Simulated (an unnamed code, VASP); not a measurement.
# Cross-check of Al between VASP and the unnamed code, part 2 of 2

One calculation is typed for both programs; each brings its own data sets. How far apart do they land? The cell is taken from a series of runs on this material, whose earlier steps may have relaxed, scaled, displaced or heated it; both programs get it as it stands.

VASP 6.6.1 and the unnamed code.

So far: Set-up; the unnamed code: zone-centre phonons, PBEsol, pair 1; VASP: zone-centre phonons, PBEsol, pair 1.

### Step 3. VASP: zone-centre phonons, PBEsol, pair 1 (continued)

Level of this step: PBEsol; plane waves and PAW (Al) (VASP).

Numbers of over 12 decimals in the logs are rounded to 6 here.

OUTCAR, selected parts (step 3):

```text
ion  position               nearest neighbor table
   1  0.750  0.416  0.188-   2 2.79   2 2.79   2 2.79   2 2.79   4 2.81   3 2.82   3 2.82
   2  0.250  0.916  0.188-   1 2.79   1 2.79   1 2.79   1 2.79   3 2.81   4 2.82   4 2.82
   3  0.250  0.250  0.257-   4 2.79   4 2.79   4 2.79   4 2.79   2 2.81   5 2.81   1 2.82   1 2.82
                             6 2.82   6 2.82
   4  0.750  0.750  0.257-   3 2.79   3 2.79   3 2.79   3 2.79   1 2.81   6 2.81   2 2.82   2 2.82
                             5 2.82   5 2.82
   5  0.250  0.584  0.327-   6 2.79   6 2.79   6 2.79   6 2.79   3 2.81   4 2.82   4 2.82
   6  0.750  0.084  0.327-   5 2.79   5 2.79   5 2.79   5 2.79   4 2.81   3 2.82   3 2.82

  LATTYP: Found a simple orthorhombic cell.
 ALAT       =     2.8282074704
 B/A-ratio  =     1.7022096351
 C/A-ratio  =    11.7026026136

 Subroutine GETGRP returns: Found  4 space group operations
 (whereof  1 operations were pure point group operations)

The static configuration has the point symmetry C_1 .
 The point group associated with its full space group is C_2h.

 Found     35 irreducible k-points:

   k-points           NKPTS =     35   k-points in BZ     NKDIM =     35   number of bands    NBANDS=     15

   dimension x,y,z NGX =    24 NGY =   36 NGZ =  250
   dimension x,y,z NGXF=    48 NGYF=   72 NGZF=  500

   ENCUT  =  500.0 eV  36.75 Ry    6.06 a.u.   5.16  8.78 60.34*2*pi/ulx,y,z

   NELECT =      18.0000    total number of electrons

 k-points in reciprocal lattice and weights: Automatic mesh
   0.00000000  0.00000000  0.00000000       0.010
   0.08333333  0.00000000  0.00000000       0.021
   0.16666667  0.00000000  0.00000000       0.021
   0.25000000  0.00000000  0.00000000       0.021
   0.33333333  0.00000000  0.00000000       0.021
   0.41666667  0.00000000  0.00000000       0.021
   0.50000000  0.00000000  0.00000000       0.010
   0.00000000  0.12500000  0.00000000       0.021
   0.08333333  0.12500000  0.00000000       0.042
[...]
0.41666667  0.50000000  0.00000000       0.021
   0.50000000  0.50000000  0.00000000       0.010

 dipolmoment           0.000000      0.000000      0.000000 electrons x Angstroem

[... 36 lines left out ...]
      0.083956  2.915811  6.212632    -0.003573    0.003573    0.285474
     -2.618044  3.617966  6.212632    -0.003573    0.003573    0.285474
     -0.351078  1.351000  8.520000     0.007137   -0.007137   -0.580393
     -1.053233  4.053000  8.520000     0.007137   -0.007137   -0.580393
     -1.488266  2.488188 10.827368    -0.003573    0.003573    0.285474
      1.213734  1.786033 10.827368    -0.003573    0.003573    0.285474

   5 f  =    6.859578 THz    43.099997 2PiTHz  228.810877 cm-1    28.368920 meV
             X         Y         Z           dx          dy          dz
      0.083956  2.915811  6.212632    -0.138142    0.138142    0.168365
     -2.618044  3.617966  6.212632     0.138142   -0.138142   -0.168365
     -0.351078  1.351000  8.520000     0.087193   -0.087193   -0.593100
     -1.053233  4.053000  8.520000    -0.087193    0.087193    0.593100
     -1.488266  2.488188 10.827368     0.138142   -0.138142   -0.168365
      1.213734  1.786033 10.827368    -0.138142    0.138142    0.168365

   6 f  =    6.164608 THz    38.733375 2PiTHz  205.629192 cm-1    25.494759 meV
             X         Y         Z           dx          dy          dz
      0.083956  2.915811  6.212632     0.219484    0.219484   -0.000000
     -2.618044  3.617966  6.212632    -0.219484   -0.219484    0.000000
     -0.351078  1.351000  8.520000    -0.391987   -0.391987   -0.000000
     -1.053233  4.053000  8.520000     0.391987    0.391987    0.000000
     -1.488266  2.488188 10.827368    -0.219484   -0.219484   -0.000000
      1.213734  1.786033 10.827368     0.219484    0.219484   -0.000000

   7 f  =    5.594326 THz    35.150185 2PiTHz  186.606619 cm-1    23.136262 meV
             X         Y         Z           dx          dy          dz
      0.083956  2.915811  6.212632    -0.004898    0.004898   -0.499952
     -2.618044  3.617966  6.212632     0.004898   -0.004898    0.499952
     -0.351078  1.351000  8.520000     0.000000    0.000000   -0.000000
     -1.053233  4.053000  8.520000    -0.000000    0.000000    0.000000
     -1.488266  2.488188 10.827368    -0.004898    0.004898   -0.499952
      1.213734  1.786033 10.827368     0.004898   -0.004898    0.499952

   8 f  =    5.410646 THz    33.996089 2PiTHz  180.479710 cm-1    22.376622 meV
             X         Y         Z           dx          dy          dz
      0.083956  2.915811  6.212632     0.353553    0.353553   -0.000000
     -2.618044  3.617966  6.212632    -0.353553   -0.353553   -0.000000
     -0.351078  1.351000  8.520000    -0.000000   -0.000000    0.000000
     -1.053233  4.053000  8.520000     0.000000    0.000000   -0.000000
     -1.488266  2.488188 10.827368     0.353553    0.353553   -0.000000
      1.213734  1.786033 10.827368    -0.353553   -0.353553    0.000000

   9 f  =    5.379448 THz    33.800070 2PiTHz  179.439076 cm-1    22.247600 meV
             X         Y         Z           dx          dy          dz
      0.083956  2.915811  6.212632     0.002651   -0.002651   -0.499986
     -2.618044  3.617966  6.212632     0.002651   -0.002651   -0.499986
     -0.351078  1.351000  8.520000     0.000000    0.000000   -0.000000
     -1.053233  4.053000  8.520000    -0.000000   -0.000000    0.000000
     -1.488266  2.488188 10.827368    -0.002651    0.002651    0.499986
      1.213734  1.786033 10.827368    -0.002651    0.002651    0.499986

  10 f  =    4.734744 THz    29.749275 2PiTHz  157.934066 cm-1    19.581320 meV
             X         Y         Z           dx          dy          dz
      0.083956  2.915811  6.212632     0.277177    0.277177   -0.000000
     -2.618044  3.617966  6.212632    -0.277177   -0.277177    0.000000
     -0.351078  1.351000  8.520000     0.310397    0.310397   -0.000000
     -1.053233  4.053000  8.520000    -0.310397   -0.310397    0.000000
     -1.488266  2.488188 10.827368    -0.277177   -0.277177    0.000000
      1.213734  1.786033 10.827368     0.277177    0.277177   -0.000000

  11 f  =    4.698072 THz    29.518856 2PiTHz  156.710808 cm-1    19.429655 meV
             X         Y         Z           dx          dy          dz
      0.083956  2.915811  6.212632     0.031497   -0.031497    0.452714
     -2.618044  3.617966  6.212632    -0.031497    0.031497   -0.452714
     -0.351078  1.351000  8.520000     0.100073   -0.100073    0.257106
     -1.053233  4.053000  8.520000    -0.100073    0.100073   -0.257106
     -1.488266  2.488188 10.827368    -0.031497    0.031497   -0.452714
      1.213734  1.786033 10.827368     0.031497   -0.031497    0.452714

  12 f  =    3.874739 THz    24.345705 2PiTHz  129.247392 cm-1    16.024627 meV
             X         Y         Z           dx          dy          dz
      0.083956  2.915811  6.212632     0.203933   -0.203933    0.003545
     -2.618044  3.617966  6.212632     0.203933   -0.203933    0.003545
     -0.351078  1.351000  8.520000    -0.408342    0.408342   -0.011576
     -1.053233  4.053000  8.520000    -0.408342    0.408342   -0.011576
     -1.488266  2.488188 10.827368     0.203933   -0.203933    0.003545
      1.213734  1.786033 10.827368     0.203933   -0.203933    0.003545

  13 f  =    3.819600 THz    23.999255 2PiTHz  127.408143 cm-1    15.796589 meV
             X         Y         Z           dx          dy          dz
      0.083956  2.915811  6.212632     0.204207    0.204207   -0.000000
     -2.618044  3.617966  6.212632     0.204207    0.204207    0.000000
     -0.351078  1.351000  8.520000    -0.408166   -0.408166   -0.000000
     -1.053233  4.053000  8.520000    -0.408166   -0.408166   -0.000000
     -1.488266  2.488188 10.827368     0.204207    0.204207    0.000000
      1.213734  1.786033 10.827368     0.204207    0.204207   -0.000000
    [... 43 further lines ...]
     -1.488266  2.488188 10.827368     0.002770   -0.002770    0.410467
      1.213734  1.786033 10.827368     0.002770   -0.002770    0.410467

 ELASTIC MODULI CONTR FROM IONIC RELAXATION (kBar)
 Direction    XX          YY          ZZ          XY          YZ          ZX
 --------------------------------------------------------------------------------
 XX         -20.4758    -14.2167    -64.1570     -0.4859    -10.4578     -6.0054
 YY         -14.2167    -20.4758    -64.1570     -0.5078      3.5593     12.4162
 ZZ         -64.1570    -64.1570   -242.6497     -5.1088     -0.8576      0.8623
 XY          -0.4859     -0.5078     -5.1088     -2.0113      7.1907     -6.5872
 YZ         -10.4578      3.5593     -0.8576      7.1907    -42.8098      4.4247
 ZX          -6.0054     12.4162      0.8623     -6.5872      4.4247    -50.2561
 --------------------------------------------------------------------------------

 vacuum level on the upper side and lower side of the slab         2.613         2.613
```

Energies printed during the response cycles are not total energies of the cell. The PAW data sets were made with PBE, which is usual practice but a small mismatch for other functionals.

### Step 4. Side by side

Known differences besides the potentials themselves: the unnamed code cuts the interaction across the vacuum, VASP repeats the sheet with a dipole correction (LDIPOL); the cutoff is 420 eV in the unnamed code and 500 eV in VASP; the unnamed code makes its cores anew for this functional, VASP keeps those of its PBE data sets. Total energies have different zeros and are not compared.

Compared:

```
              quantity  unnamed  VASP  difference
 optical mode 1 (cm⁻¹)    79.9   80.1     -0.17 %
 optical mode 2 (cm⁻¹)    81.8   81.9     -0.10 %
 optical mode 3 (cm⁻¹)   127.0  127.4     -0.34 %
 optical mode 4 (cm⁻¹)   128.9  129.2     -0.29 %
 optical mode 5 (cm⁻¹)   155.9  156.7     -0.53 %
 optical mode 6 (cm⁻¹)   156.1  157.9     -1.15 %
 optical mode 7 (cm⁻¹)   177.5  179.4     -1.10 %
 optical mode 8 (cm⁻¹)   179.2  180.5     -0.71 %
 optical mode 9 (cm⁻¹)   185.8  186.6     -0.42 %
optical mode 10 (cm⁻¹)   204.7  205.6     -0.47 %
optical mode 11 (cm⁻¹)   220.8  228.8     -3.49 %
optical mode 12 (cm⁻¹)   305.9  306.8     -0.32 %
optical mode 13 (cm⁻¹)   316.3  320.5     -1.29 %
optical mode 14 (cm⁻¹)   325.6  327.5     -0.56 %
optical mode 15 (cm⁻¹)   343.8  345.1     -0.38 %
```

Modes are paired by rising frequency, not by their patterns, so a pair may set unlike modes beside each other; they are those without the splitting of longitudinal modes. Where the cell holds vacuum, a pressure given here is an average over it and none of the material.

### Step 5. The unnamed code: zone-centre phonons, PBEsol, pair 2

Second derivatives magnify differences that forces hide, and they need a tight electronic threshold.

The cell is taken from a series of runs on this material, whose earlier steps may have relaxed, scaled, displaced or heated it; both programs get it as it stands.

The input, input.yaml:

```yaml
crystal:
  lattice:
    - [1.9228979708, 1.9228979708, 0.0]
    - [-3.7081466103, 3.7081466103, 0.0]
    - [0.0, 0.0, 31.8800272]
  atoms:
    - { symbol: Al, position: [-0.1776454265, 0.5, 0.1962340462] }
    - { symbol: Al, position: [0.1776454265, 0.0, 0.1962340462] }
    - { symbol: Al, position: [0.5, 0.25, 0.2672519677] }
    - { symbol: Al, position: [0.5, 0.75, 0.2672519677] }
    - { symbol: Al, position: [0.1776454265, 0.5, 0.3382698892] }
    - { symbol: Al, position: [-0.1776454265, 0.0, 0.3382698892] }
  periodic: [true, true, false]
kpoints:
  mp_grid: { grid: [14, 8, 1] }
hamiltonian:
  xc: pbesol
  pseudopotentials: { kind: paw, paw: { folder: soft_1 }, xc_functional: pbe }
scf:
  occupations: { method: methfessel_paxton, width: 0.2 }
output:
  eigenvalues: true
phonons:
  method: dfpt
```

Run with:

```
dft run input.yaml --threads 4 --pin off --max-ram 16384MiB --backend cpu --events-out ev --progress --plain --runs-dir out
```

The program printed:

```text
[...]
Crystal: 6 atoms, lattice volume = 454.634 Å³
Basis set: ecut = 420 eV, 8931 PW (Γ), exchange–correlation on 40×72×432 points (8 copies of the dense FFT grid, shifted against one another)
Bands: 15, of which v1, the nominal top of the filled ones, is band 9 counted from 1 (8 counted from 0)
Symmetry: 8 space group operations
[...]
k-point 57: bands = [... 5 lower, -6.9649, -6.6146, -6.6146, -4.0612, -4.0612, -3.8553, -3.8553, -1.0985, ... 2 higher]
  ° read free of the cell's end (the report's vacuum.weakly_bound_levels)
[...]
ASR residual: 8.644e-5 → 0.000e0 eV/Å²; symmetrization residual: 6.409e-6 eV/Å²
[...]
ASR residual per site (eV/Å²): 8.64e-5 8.64e-5 3.31e-5 3.31e-5 5.71e-6 5.71e-6
[...]
[key lines of the parts left out:]
SCF converged after 9 iterations
Free energy (F): -3145.266849 eV
Fermi energy:    -4.072931 eV
```

Wall time 58 s (4 threads of Arm Neoverse V2, shared host); peak memory 1.8 GiB.

### Step 6. VASP: zone-centre phonons, PBEsol, pair 2

The same cell, functional, mesh and smearing now go to VASP, with its own data sets.

The input, INCAR:

```
SYSTEM = Al
PREC = Accurate
ENCUT = 500
EDIFF = 1E-08
NELM = 120
ISMEAR = 1
SIGMA = 0.2
LREAL = .FALSE.
ALGO = Normal
GGA = PS
NBANDS = 15
LORBIT = 11
LWAVE = .FALSE.
LCHARG = .FALSE.
ISIF = 2
LDIPOL = .TRUE.
IDIPOL = 3
DIPOL = 0.5 0.5 0.267
LVHAR = .TRUE.
IBRION = 8
LASPH = .TRUE.
GGA_COMPAT = .FALSE.
NELMDL = -8
KPAR = 2
```

The input, POSCAR:

```
Al
1.0
    1.9228979708      1.9228979708      0.0000000000
   -3.7081466103      3.7081466103      0.0000000000
    0.0000000000      0.0000000000     31.8800272000
Al
6
Direct
    0.8223545735      0.5000000000      0.1962340462
    0.1776454265      0.0000000000      0.1962340462
    0.5000000000      0.2500000000      0.2672519677
    0.5000000000      0.7500000000      0.2672519677
    0.1776454265      0.5000000000      0.3382698892
    0.8223545735      0.0000000000      0.3382698892
```

The input, KPOINTS:

```
Automatic mesh
0
Gamma
14 8 1
0 0 0
```

Potentials, in the order of the species: Al (PBE family, release 64).

Run with:

```
mpirun -np 2 vasp_std
```

The program printed:

```text
[banner, memory and clock lines left out]
running    2 mpi-ranks, on    1 nodes
[...]
[... a notice as in an earlier step ...]

 LDA part: xc-table for (Slater+PW92), standard interpolation
 POSCAR, INCAR and KPOINTS ok, starting setup
[...]
entering main loop
       N       E                     dE             d eps       ncg     rms          rms(c)
DAV:   1     0.724953859791E+02    0.72495E+02   -0.50352E+03  1200   0.763E+02
DAV:   2    -0.201321183131E+02   -0.92628E+02   -0.86659E+02  1777   0.135E+02
DAV:   3    -0.236016791678E+02   -0.34696E+01   -0.34217E+01  1565   0.296E+01
DAV:   4    -0.237318494654E+02   -0.13017E+00   -0.13007E+00  2033   0.717E+00
[...]
DAV:  27    -0.225255530759E+02   -0.54119E-07   -0.77818E-10  1132   0.174E-04    0.182E-05
DAV:  28    -0.225255530961E+02   -0.20243E-07   -0.20036E-10   985   0.109E-04    0.161E-05
DAV:  29    -0.225255530972E+02   -0.10650E-08   -0.38713E-11   999   0.803E-05
   1 F= -.22525553E+02 E0= -.22526187E+02  d E =0.190316E-02
[...]
RMM:  10    -0.686845685394E-02   -0.32992E-07    0.17268E-08  3332   0.858E-05    0.187E-05
RMM:  11    -0.686844322430E-02    0.13630E-07    0.11794E-09  3044   0.335E-05    0.129E-05
RMM:  12    -0.686844503360E-02   -0.18093E-08    0.13233E-09  3226   0.118E-05    0.295E-06
 first order change of Fermi-energy  -0.16325E-02
 force on displaced ion       3 direction 1 :  -4.371   4.206  -0.004
 Linear response progress:
  Degree of freedom:   4/  4
       N       E                     dE             d eps       ncg     rms          rms(c)
RMM:   1    -0.167384142349E-01   -0.16738E-01    0.56229E-02  4257   0.758E-01
RMM:   2    -0.157510517838E-01    0.98736E-03   -0.15343E-03  2925   0.220E-01    0.123E-01
RMM:   3    -0.214251808270E-01   -0.56741E-02   -0.92112E-03  3613   0.163E-01    0.206E-01
RMM:   4    -0.131051698767E-01    0.83200E-02   -0.32566E-03  3561   0.106E-01    0.208E-02
[...]
RMM:  18    -0.131868653418E-01    0.27302E-07    0.13135E-09  3105   0.102E-05    0.246E-06
RMM:  19    -0.131868387864E-01    0.26555E-07    0.16682E-09  2953   0.104E-05    0.602E-07
RMM:  20    -0.131868381138E-01    0.67264E-09    0.11712E-09  2379   0.249E-06    0.463E-07
 first order change of Fermi-energy   0.17008E-01
 force on displaced ion       3 direction 3 :  -0.000   0.000  -5.245
 Linear response finished
```

Parts of OUTCAR (step 6):

```text
  Total        0.0577422      0.0577422      0.0320708      0.0031119      0.0000000      0.0000000
[...]
0.03441      1.88849      8.52000         0.000000      0.000000      0.000000
     -1.81966      3.74256      8.52000         0.000000      0.000000      0.000000
     -1.51248      2.19567     10.78405        -0.000233     -0.000233      0.003974
      1.58130      1.58130     10.78405         0.000233      0.000233      0.003974
 -----------------------------------------------------------------------------------
    total drift:                                0.000000     -0.000000     -0.000034

[... 1 further part left out ...]
```

### Step 7. Differences

Compared:

```
                                              quantity  unnamed  VASP  difference
optical mode 1 (imaginary, printed as negative) (cm⁻¹)   -89.8  -90.2        +0.4
optical mode 2 (imaginary, printed as negative) (cm⁻¹)   -19.0  -18.2        -0.8
                                 optical mode 3 (cm⁻¹)    29.1   29.5        -0.4
                                 optical mode 4 (cm⁻¹)    74.7   75.4     -0.95 %
                                 optical mode 5 (cm⁻¹)    92.7   93.1     -0.37 %
                                 optical mode 6 (cm⁻¹)   110.6  110.9     -0.24 %
                                 optical mode 7 (cm⁻¹)   152.2  152.7     -0.33 %
                                 optical mode 8 (cm⁻¹)   175.0  175.4     -0.25 %
                                 optical mode 9 (cm⁻¹)   181.4  182.1     -0.39 %
                                optical mode 10 (cm⁻¹)   203.2  203.7     -0.28 %
                                optical mode 11 (cm⁻¹)   206.0  206.5     -0.24 %
                                optical mode 12 (cm⁻¹)   257.6  259.3     -0.66 %
                                optical mode 13 (cm⁻¹)   291.1  292.1     -0.36 %
                                optical mode 14 (cm⁻¹)   304.1  304.9     -0.28 %
                                optical mode 15 (cm⁻¹)   398.8  400.3     -0.37 %
```

Modes are paired by rising frequency, not by their patterns, so a pair may set unlike modes beside each other; they are those without the splitting of longitudinal modes. Where the cell holds vacuum, a pressure given here is an average over it and none of the material.

### Step 8. Results

```json
{
 "r.m.s. difference of the optical zone-centre modes, each program's sorted by frequency (zone-centre phonons, PBEsol, pair 1)": "2.6 cm⁻¹",
 "difference in optical mode 11 (zone-centre phonons, PBEsol, pair 1)": "-3.5 %",
 "r.m.s. difference of the optical zone-centre modes, each program's sorted by frequency (zone-centre phonons, PBEsol, pair 2)": "0.82 cm⁻¹",
 "difference in optical mode 4 (zone-centre phonons, PBEsol, pair 2)": "-1.0 %"
}
```

What this shows: The r.m.s. difference of the optical zone-centre modes, each program's sorted by frequency is 2.6 cm⁻¹ (zone-centre phonons, PBEsol, pair 1). Among the rows given in per cent, the largest difference of the zone-centre phonons, PBEsol, pair 1 pair is in optical mode 11, -3.5 %. Among the rows given in per cent, the largest difference of the zone-centre phonons, PBEsol, pair 2 pair is in optical mode 4, -1.0 %. What causes the difference of the zone-centre phonons, PBEsol, pair 2 pair stays open here. How closely two codes agree says nothing of how well the functional describes the real material.

### Going back: the dipole correction in a response run

The input of VASP's phonon run in step 6 combines linear response (IBRION = 8) with the dipole correction (LDIPOL). VASP doesn't warn of that, but in this version the combination can spoil the modes that move atoms along the normal.

The rerun leaves the dipole correction out. Changes to INCAR:

```diff
-LDIPOL = .TRUE.
-IDIPOL = 3
-DIPOL = 0.5 0.5 0.267
-LVHAR = .TRUE.
-KPAR = 2
+KPAR = 4
```

KPAR shares the k points among the ranks. The runs of the test:

| run | LDIPOL |
| --- | --- |
| first run | on |
| rerun | off |
| finite displacements | on |

The modes in cm⁻¹, with imaginary ones negative and each column sorted, so that a row need not be the same vibration throughout:

| no. | first run | rerun | finite displacements | unnamed code, unchanged |
| --- | --- | --- | --- | --- |
| 1 | -90.2 | -90.2 | -90.3 | -89.8 |
| 2 | -18.2 | -18.3 | -19.3 | -19.0 |
| 3 | -7.7 | -0.3 | 0.0 | 0.0 |
| 4 | -0.1 | -0.1 | 0.0 | 0.0 |
| 5 | 0.4 | 0.3 | 0.0 | 0.0 |
| 6 | 29.5 | 29.0 | 29.0 | 29.1 |
| 7 | 75.4 | 75.0 | 75.0 | 74.7 |
| 8 | 93.1 | 93.1 | 93.1 | 92.7 |
| 9 | 110.9 | 110.9 | 110.9 | 110.6 |
| 10 | 152.7 | 152.7 | 152.7 | 152.2 |
| 11 | 175.4 | 175.5 | 175.4 | 175.0 |
| 12 | 182.1 | 182.2 | 182.1 | 181.4 |
| 13 | 203.7 | 203.7 | 203.8 | 203.2 |
| 14 | 206.5 | 206.5 | 206.4 | 206.0 |
| 15 | 259.3 | 259.3 | 258.6 | 257.6 |
| 16 | 292.1 | 292.1 | 291.9 | 291.1 |
| 17 | 304.9 | 304.9 | 304.9 | 304.1 |
| 18 | 400.3 | 400.3 | 400.0 | 398.8 |

Finite displacements (IBRION = 6) are an independent check, and do work with the dipole correction. Row by row, the rerun and that check differ by at most 1.1 cm⁻¹. The first run was on 2 MPI ranks of Intel Xeon Platinum 8559C (Emerald Rapids), shared host. The new runs used another build of VASP 6.6.1, on 4 MPI ranks of AMD EPYC (Zen 3) in a virtual machine, shared host.

The same test was made on these other runs of the study (modes are numbered from the lowest):

| run | quantity | first | rerun |
| --- | --- | --- | --- |
| PBEsol phonon run, 12×8×1 mesh | mode 1 (cm⁻¹) | -2.4 | -0.1 |
|  | mode 4 (cm⁻¹) | 80.1 | 80.1 |

Row by row, the first run and the rerun differ most at no. 3 (-7.7 against -0.3 cm⁻¹). Row by row, the rerun and the unnamed code differ by at most 1.8 cm⁻¹.

The new values don't simply replace the first ones:

- PBEsol phonon run, 12×8×1 mesh. Row by row, its rerun and a check by finite displacements differ most at no. 14 (228.8 against 221.6 cm⁻¹). Those frequencies stay in doubt.

[Lines on the potential files, build, host, timing and source positions are cut from VASP's logs without a mark.]

[Logs are printed without paths, hosts, clocks, repeated set-up lines and the standing remarks that a program may print on its own settings, such as how far it seeks lower states.]

[Hosts, paths, dates, database ids (printed as entryN), source tags and the programs' standing remarks are cut or masked in the printed files.]

[VASP runs that did not converge can be left out without a line of their own.]
